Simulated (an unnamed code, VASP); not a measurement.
# Cross-check of SiTe2 between VASP and the unnamed code

One calculation is typed for both programs; each brings its own data sets. How far apart do they land? The cell is taken from a series of runs on this material, whose earlier steps may have relaxed, scaled, displaced or heated it; both programs get it as it stands.

Main program and level: unnamed code; plane waves, with VASP 6.6.1 beside it; PBEsol.

### 1. The structure

The cell holds 3 atoms: 1 Si and 2 Te. Cell: a = 3.702 Å, b = 3.702 Å, c = 30.424 Å, α = 90.0°, β = 90.0°, γ = 120.0°. Vacuum lies along c.

Coordinates:

```xyz
3
Lattice="3.7022 0.0000 0.0000 -1.8511 3.2062 0.0000 0.0000 0.0000 30.4240" Properties=species:S:1:pos:R:3
Si    0.0000    0.0000   10.0000
Te    0.0000    2.1375   11.6254
Te    1.8511    1.0687    8.3746
```

### 2. VASP: zone-centre phonons, PBEsol

Second derivatives magnify differences that forces hide, and they need a tight electronic threshold.

Lines of VASP's logs that name or quote its potential files are left out.

The input, INCAR:

```
SYSTEM = SiTe2
PREC = Accurate
ENCUT = 500
EDIFF = 1E-08
NELM = 120
ISMEAR = 1
SIGMA = 0.2
LREAL = .FALSE.
ALGO = Normal
GGA = PS
NBANDS = 14
LORBIT = 11
LWAVE = .FALSE.
LCHARG = .FALSE.
ISIF = 2
IBRION = 8
LASPH = .TRUE.
GGA_COMPAT = .FALSE.
NELMDL = -8
KPAR = 2
```

The input, POSCAR:

```
SiTe2
1.0
    3.7022098315      0.0000000000      0.0000000000
   -1.8511049158      3.2062077642      0.0000000000
    0.0000000000      0.0000000000     30.4240000000
Si Te
1 2
Direct
    0.0000000000      0.0000000000      0.3286878780
    0.3333333333      0.6666666667      0.3821132048
    0.6666666667      0.3333333333      0.2752625512
```

The input, KPOINTS:

```
Automatic mesh
0
Gamma
15 15 1
0 0 0
```

The projector-augmented-wave data sets are Si and Te (PBE family, release 64).

On the command line:

```
mpirun -np 2 vasp_std
```

Numbers of over 12 decimals in the logs are rounded to 6 here.

The log of the run:

```text
[banner, memory and clock lines left out]
running    2 mpi-ranks, on    1 nodes
 distrk:  each k-point on    1 cores,    2 groups
 distr:  one band on    1 cores,    1 groups

 POSCAR found type information on POSCAR SiTe
 POSCAR found :  2 types and       3 ions
|                                                                             |
|               ----> ADVICE to this user running VASP <----                  |
|                                                                             |
|     You enforced a specific xc type in the INCAR file but a different       |
|     [... a line on the potential file left out ...]
|     I HOPE YOU KNOW WHAT YOU ARE DOING!                                     |
|                                                                             |

 LDA part: xc-table for (Slater+PW92), standard interpolation
 POSCAR, INCAR and KPOINTS ok, starting setup
 FFT: planning ... GRIDC
 FFT: planning ... GRID_SOFT
 FFT: planning ... GRID
 WAVECAR not read
 entering main loop
       N       E                     dE             d eps       ncg     rms          rms(c)
DAV:   1     0.105399328820E+03    0.10540E+03   -0.43034E+03   756   0.734E+02
DAV:   2    -0.260949088358E+01   -0.10801E+03   -0.10132E+03  1278   0.126E+02
DAV:   3    -0.124935096143E+02   -0.98840E+01   -0.97464E+01   998   0.480E+01
DAV:   4    -0.127811909316E+02   -0.28768E+00   -0.28698E+00  1056   0.101E+01
DAV:   5    -0.127911354750E+02   -0.99445E-02   -0.99437E-02  1242   0.197E+00
DAV:   6    -0.127912320176E+02   -0.96543E-04   -0.96542E-04  1110   0.165E-01
DAV:   7    -0.127912366266E+02   -0.46090E-05   -0.46090E-05  1254   0.317E-02
DAV:   8    -0.127912367545E+02   -0.12793E-06   -0.12798E-06  1162   0.380E-03    0.995E+00
DAV:   9    -0.126859872492E+02    0.10525E+00   -0.96020E-02   978   0.209E+00    0.540E+00
DAV:  10    -0.126539381531E+02    0.32049E-01   -0.71833E-02  1002   0.153E+00    0.536E-01
DAV:  11    -0.126533491806E+02    0.58897E-03   -0.83675E-03   996   0.575E-01    0.316E-01
DAV:  12    -0.126532155851E+02    0.13360E-03   -0.88591E-04  1202   0.175E-01    0.164E-01
DAV:  13    -0.126528762003E+02    0.33938E-03   -0.62814E-04   996   0.136E-01    0.136E-01
DAV:  14    -0.126530104639E+02   -0.13426E-03   -0.71515E-05   954   0.556E-02    0.314E-02
[...]
DAV:  22    -0.126534377673E+02   -0.42558E-05   -0.12238E-07   954   0.103E-03    0.582E-04
DAV:  23    -0.126534402588E+02   -0.24915E-05   -0.36637E-08   984   0.598E-04    0.408E-04
DAV:  24    -0.126534416785E+02   -0.14197E-05   -0.21612E-08   876   0.410E-04    0.418E-04
DAV:  25    -0.126534419799E+02   -0.30133E-06   -0.46161E-10   822   0.167E-04    0.143E-04
DAV:  26    -0.126534422463E+02   -0.26638E-06   -0.16006E-09   702   0.156E-04    0.130E-04
DAV:  27    -0.126534422719E+02   -0.25654E-07    0.47746E-10   792   0.586E-05    0.894E-05
DAV:  28    -0.126534422950E+02   -0.23072E-07    0.62629E-10   672   0.403E-05    0.364E-05
DAV:  29    -0.126534422985E+02   -0.35278E-08    0.69701E-10   762   0.189E-05
   1 F= -.12653442E+02 E0= -.12653188E+02  d E =-.763014E-03
 Linear response reoptimize wavefunctions to high precision
DAV:   1    -0.126534422998E+02   -0.13229E-08    0.71762E-10   636   0.117E-05
DAV:   2    -0.126534422999E+02   -0.32742E-10    0.72387E-10   804   0.576E-06
 Linear response DOF=           4
 Linear response progress:
  Degree of freedom:   1/  4
       N       E                     dE             d eps       ncg     rms          rms(c)
RMM:   1    -0.189005106614E-01   -0.18901E-01    0.11782E-02  4365   0.841E-01
RMM:   2    -0.164835252488E-01    0.24170E-02   -0.13940E-03  2886   0.211E-01    0.985E-02
RMM:   3    -0.165183084854E-01   -0.34783E-04   -0.75320E-05  2907   0.526E-02    0.553E-02
RMM:   4    -0.165988767159E-01   -0.80568E-04   -0.33498E-05  2918   0.296E-02    0.547E-03
RMM:   5    -0.165880654611E-01    0.10811E-04   -0.15664E-06  3067   0.766E-03    0.232E-03
RMM:   6    -0.165797529628E-01    0.83125E-05   -0.17498E-07  3162   0.228E-03    0.910E-04
RMM:   7    -0.165804101396E-01   -0.65718E-06   -0.10114E-08  3092   0.782E-04    0.262E-04
RMM:   8    -0.165810362027E-01   -0.62606E-06   -0.63733E-09  3247   0.221E-04    0.599E-05
RMM:   9    -0.165810995454E-01   -0.63343E-07   -0.16834E-09  3078   0.113E-04    0.417E-05
RMM:  10    -0.165811119853E-01   -0.12440E-07    0.18011E-10  3383   0.362E-05    0.519E-06
RMM:  11    -0.165811158756E-01   -0.38902E-08   -0.52529E-10  3216   0.184E-05    0.296E-06
 first order change of Fermi-energy  -0.17044E-03
 force on displaced ion       1 direction 1 :  -4.206   0.000   0.000
 Linear response progress:
  Degree of freedom:   2/  4
       N       E                     dE             d eps       ncg     rms          rms(c)
RMM:   1    -0.353966759497E-01   -0.35397E-01    0.42713E-02  1957   0.995E-01
RMM:   2    -0.309923094255E-01    0.44044E-02   -0.26440E-03  1223   0.306E-01    0.169E-01
RMM:   3    -0.309577091172E-01    0.34600E-04   -0.15643E-04  1336   0.766E-02    0.811E-02
RMM:   4    -0.309514991528E-01    0.62100E-05   -0.54102E-05  1265   0.356E-02    0.263E-02
RMM:   5    -0.309515339556E-01   -0.34803E-07   -0.69888E-06  1347   0.120E-02    0.973E-03
RMM:   6    -0.309609316262E-01   -0.93977E-05   -0.88337E-07  1327   0.567E-03    0.338E-03
RMM:   7    -0.309606422731E-01    0.28935E-06   -0.16529E-07  1360   0.196E-03    0.409E-04
RMM:   8    -0.309607816603E-01   -0.13939E-06   -0.11003E-08  1398   0.513E-04    0.313E-04
RMM:   9    -0.309611193186E-01   -0.33766E-06   -0.27347E-08  1399   0.582E-04    0.175E-04
RMM:  10    -0.309611407765E-01   -0.21458E-07    0.45878E-09  1413   0.104E-04    0.644E-05
RMM:  11    -0.309611340587E-01    0.67178E-08    0.14432E-08  1387   0.232E-04    0.463E-05
 first order change of Fermi-energy   0.32628E-03
 force on displaced ion       1 direction 3 :  -0.000   0.000  -8.715
 Linear response progress:
  Degree of freedom:   3/  4
       N       E                     dE             d eps       ncg     rms          rms(c)
RMM:   1    -0.406007677814E-01   -0.40601E-01    0.31628E-02  7621   0.104E+00
RMM:   2    -0.400762042306E-01    0.52456E-03   -0.20520E-03  5187   0.279E-01    0.703E-02
RMM:   3    -0.401378333474E-01   -0.61629E-04   -0.12806E-04  5136   0.672E-02    0.507E-02
RMM:   4    -0.402088390154E-01   -0.71006E-04   -0.20951E-05  5285   0.269E-02    0.141E-02
RMM:   5    -0.402342751644E-01   -0.25436E-04   -0.17848E-06  5492   0.862E-03    0.338E-03
RMM:   6    -0.402297040524E-01    0.45711E-05   -0.15380E-07  5616   0.256E-03    0.557E-04
RMM:   7    -0.402285845948E-01    0.11195E-05   -0.38621E-08  5873   0.735E-04    0.240E-04
RMM:   8    -0.402289675695E-01   -0.38297E-06    0.56891E-09  5772   0.298E-04    0.736E-05
RMM:   9    -0.402291518172E-01   -0.18425E-06    0.41046E-08  5857   0.121E-04    0.248E-05
RMM:  10    -0.402291104349E-01    0.41382E-07    0.38385E-08  5900   0.544E-05    0.813E-06
RMM:  11    -0.402291239710E-01   -0.13536E-07    0.13259E-08  5925   0.255E-05    0.468E-06
RMM:  12    -0.402291313575E-01   -0.73865E-08    0.65160E-09  6052   0.156E-05    0.104E-06
 first order change of Fermi-energy  -0.36405E-05
 force on displaced ion       2 direction 1 :  -2.728   0.003   0.004
 Linear response progress:
  Degree of freedom:   4/  4
       N       E                     dE             d eps       ncg     rms          rms(c)
RMM:   1    -0.826718229185E-01   -0.82672E-01    0.46305E-02  1810   0.112E+00
RMM:   2    -0.810296586283E-01    0.16422E-02   -0.28349E-03  1251   0.323E-01    0.102E-01
RMM:   3    -0.809446593580E-01    0.84999E-04   -0.22366E-04  1305   0.841E-02    0.746E-02
RMM:   4    -0.808930170628E-01    0.51642E-04   -0.47579E-05  1288   0.333E-02    0.376E-02
RMM:   5    -0.808771834579E-01    0.15834E-04   -0.17156E-05  1317   0.204E-02    0.117E-02
RMM:   6    -0.808772466427E-01   -0.63185E-07   -0.13162E-06  1314   0.616E-03    0.809E-03
RMM:   7    -0.808799713590E-01   -0.27247E-05   -0.32119E-07  1373   0.275E-03    0.142E-03
RMM:   8    -0.808808337722E-01   -0.86241E-06   -0.33464E-08  1355   0.919E-04    0.121E-03
RMM:   9    -0.808839946956E-01   -0.31609E-05   -0.10384E-07  1378   0.102E-03    0.508E-04
RMM:  10    -0.808846707352E-01   -0.67604E-06   -0.13227E-08  1411   0.299E-04    0.276E-04
RMM:  11    -0.808871710403E-01   -0.25003E-05   -0.80594E-08  1402   0.673E-04    0.228E-04
RMM:  12    -0.808872897455E-01   -0.11871E-06   -0.12248E-08  1464   0.162E-04    0.161E-04
RMM:  13    -0.808874976931E-01   -0.20795E-06   -0.37176E-09  1489   0.284E-04    0.240E-05
RMM:  14    -0.808876309058E-01   -0.13321E-06    0.43381E-08  1503   0.122E-04    0.497E-05
RMM:  15    -0.808876359619E-01   -0.50562E-08    0.99510E-09  1488   0.112E-04    0.327E-05
 first order change of Fermi-energy   0.93200E+00
 force on displaced ion       2 direction 3 :  -0.000  -0.000  -7.419
 Linear response finished
```

Hardware: 2 MPI ranks of Intel Xeon Platinum 8259CL at 2.50GHz (Skylake/Cascade Lake), shared host.

Parts of OUTCAR (step 2):

```text
ion  position               nearest neighbor table
   1  0.000  0.000  0.329-   3 2.69   2 2.69   3 2.69   2 2.69   3 2.69   2 2.69
   2  0.333  0.667  0.382-   1 2.69   1 2.69   1 2.69
   3  0.667  0.333  0.275-   1 2.69   1 2.69   1 2.69

  LATTYP: Found a hexagonal cell.
 ALAT       =     3.7022098315
 C/A-ratio  =     8.2177946104

 Subroutine GETGRP returns: Found 12 space group operations
 (whereof  6 operations were pure point group operations)

The static configuration has the point symmetry C_3v.
 The point group associated with its full space group is D_3d.

 Found     27 irreducible k-points:

   k-points           NKPTS =     27   k-points in BZ     NKDIM =     27   number of bands    NBANDS=     14

   dimension x,y,z NGX =    28 NGY =   28 NGZ =  224
   dimension x,y,z NGXF=    56 NGYF=   56 NGZF=  448

   ENCUT  =  500.0 eV  36.75 Ry    6.06 a.u.   6.75  6.75 55.47*2*pi/ulx,y,z

   NELECT =      16.0000    total number of electrons

 k-points in reciprocal lattice and weights: Automatic mesh
   0.00000000  0.00000000  0.00000000       0.004
   0.06666667 -0.00000000  0.00000000       0.027
   0.13333333 -0.00000000  0.00000000       0.027
   0.20000000 -0.00000000  0.00000000       0.027
   0.26666667 -0.00000000  0.00000000       0.027
   0.33333333 -0.00000000  0.00000000       0.027
   0.40000000 -0.00000000  0.00000000       0.027
   0.46666667 -0.00000000  0.00000000       0.027
   0.06666667  0.06666667  0.00000000       0.027
[...]
0.33333333  0.26666667  0.00000000       0.053
   0.33333333  0.33333333  0.00000000       0.009

 average (electrostatic) potential at core
       1 -92.0614       2 -96.3491       3 -96.3491

  Total        0.8390783      0.8390783      0.1181717     -0.0000000      0.0000000     -0.0000000
  in kB        3.7225803      3.7225803      0.5242702     -0.0000000      0.0000000     -0.0000000
  external PRESSURE =       2.6564769 kB  Pullay stress =       0.0000000 kB

  energy-cutoff  :      500.00
  volume of cell :      361.13
      direct lattice vectors                 reciprocal lattice vectors
     3.702209831  0.000000000  0.000000000     0.270108947  0.155947473  0.000000000
    -1.851104916  3.206207764  0.000000000     0.000000000  0.311894947  0.000000000
     0.000000000  0.000000000 30.424000000     0.000000000  0.000000000  0.032868788

 POSITION                                       TOTAL-FORCE (eV/Angst)
 -----------------------------------------------------------------------------------
      0.00000      0.00000     10.00000        -0.000000      0.000000      0.000000
     -0.00000      2.13747     11.62541         0.000000     -0.000000      0.037439
      1.85110      1.06874      8.37459        -0.000000      0.000000     -0.037439
 -----------------------------------------------------------------------------------
    total drift:                               -0.000000     -0.000000      0.000006

 Eigenvectors and eigenvalues of the dynamical matrix
 ----------------------------------------------------

   1 f  =    9.175353 THz    57.650445 2PiTHz  306.056843 cm-1    37.946195 meV
             X         Y         Z           dx          dy          dz
      0.000000  0.000000 10.000000     0.000000    0.000000    0.949122
     -0.000000  2.137472 11.625412    -0.000000    0.000000   -0.222673
      1.851105  1.068736  8.374588    -0.000000   -0.000000   -0.222673

   2 f  =    6.376123 THz    40.062361 2PiTHz  212.684563 cm-1    26.369513 meV
             X         Y         Z           dx          dy          dz
      0.000000  0.000000 10.000000    -0.783460    0.535329    0.000000
     -0.000000  2.137472 11.625412     0.184265   -0.125906    0.000000
      1.851105  1.068736  8.374588     0.184265   -0.125906   -0.000000

   3 f  =    6.376123 THz    40.062361 2PiTHz  212.684563 cm-1    26.369513 meV
             X         Y         Z           dx          dy          dz
      0.000000  0.000000 10.000000    -0.535329   -0.783460    0.000000
     -0.000000  2.137472 11.625412     0.125906    0.184265   -0.000000
      1.851105  1.068736  8.374588     0.125906    0.184265   -0.000000

   4 f  =    4.480296 THz    28.150528 2PiTHz  149.446579 cm-1    18.529006 meV
             X         Y         Z           dx          dy          dz
      0.000000  0.000000 10.000000    -0.000000    0.000000   -0.000000
     -0.000000  2.137472 11.625412     0.000000   -0.000000   -0.707107
      1.851105  1.068736  8.374588    -0.000000    0.000000    0.707107

   5 f  =    2.530289 THz    15.898276 2PiTHz   84.401363 cm-1    10.464431 meV
             X         Y         Z           dx          dy          dz
      0.000000  0.000000 10.000000     0.000000    0.000000   -0.000000
     -0.000000  2.137472 11.625412     0.583823   -0.398937   -0.000000
      1.851105  1.068736  8.374588    -0.583823    0.398937   -0.000000

   6 f  =    2.530289 THz    15.898276 2PiTHz   84.401363 cm-1    10.464431 meV
             X         Y         Z           dx          dy          dz
      0.000000  0.000000 10.000000    -0.000000    0.000000   -0.000000
     -0.000000  2.137472 11.625412    -0.398937   -0.583823   -0.000000
      1.851105  1.068736  8.374588     0.398937    0.583823   -0.000000

   7 f/i=    0.000407 THz     0.002557 2PiTHz    0.013575 cm-1     0.001683 meV
             X         Y         Z           dx          dy          dz
      0.000000  0.000000 10.000000     0.000000   -0.000000    0.314908
     -0.000000  2.137472 11.625412     0.000000   -0.000000    0.671131
      1.851105  1.068736  8.374588     0.000000   -0.000000    0.671131

   8 f/i=    0.005027 THz     0.031584 2PiTHz    0.167675 cm-1     0.020789 meV
             X         Y         Z           dx          dy          dz
      0.000000  0.000000 10.000000    -0.051800   -0.311334   -0.000000
     -0.000000  2.137472 11.625412    -0.110122   -0.661866   -0.000000
      1.851105  1.068736  8.374588    -0.110122   -0.661866   -0.000000

   9 f/i=    0.005027 THz     0.031584 2PiTHz    0.167675 cm-1     0.020789 meV
             X         Y         Z           dx          dy          dz
      0.000000  0.000000 10.000000     0.311334   -0.051800   -0.000000
     -0.000000  2.137472 11.625412     0.661866   -0.110122   -0.000000
      1.851105  1.068736  8.374588     0.661866   -0.110122   -0.000000

 ELASTIC MODULI CONTR FROM IONIC RELAXATION (kBar)
 Direction    XX          YY          ZZ          XY          YZ          ZX
 --------------------------------------------------------------------------------
 XX         -30.2364    -10.6846    -70.7098      0.0000     18.9144     -0.0000
 YY         -10.6846    -30.2364    -70.7098      0.0000    -18.9144      0.0000
 ZZ         -70.7098    -70.7098   -244.3675      0.0000     -0.0000     -0.0000
 XY           0.0000      0.0000      0.0000     -9.7759      0.0000     30.7141
 YZ          18.9144    -18.9144     -0.0000      0.0000    -36.5955      0.0000
 ZX          -0.0000      0.0000     -0.0000     30.7141      0.0000    -96.4987
 --------------------------------------------------------------------------------
```

Energies printed during the response cycles are not total energies of the cell. The PAW data sets were made with PBE, which is usual practice but a small mismatch for other functionals.

(Continued in part 2 of 2.)

[Lines on the potential files, build, host, timing and source positions are cut from VASP's logs without a mark.]

[Logs are printed without paths, hosts, clocks, repeated set-up lines and the standing remarks that a program may print on its own settings, such as how far it seeks lower states.]

[Hosts, paths, dates, database ids (printed as entryN), source tags and the programs' standing remarks are cut or masked in the printed files.]

[VASP runs that did not converge can be left out without a line of their own.]
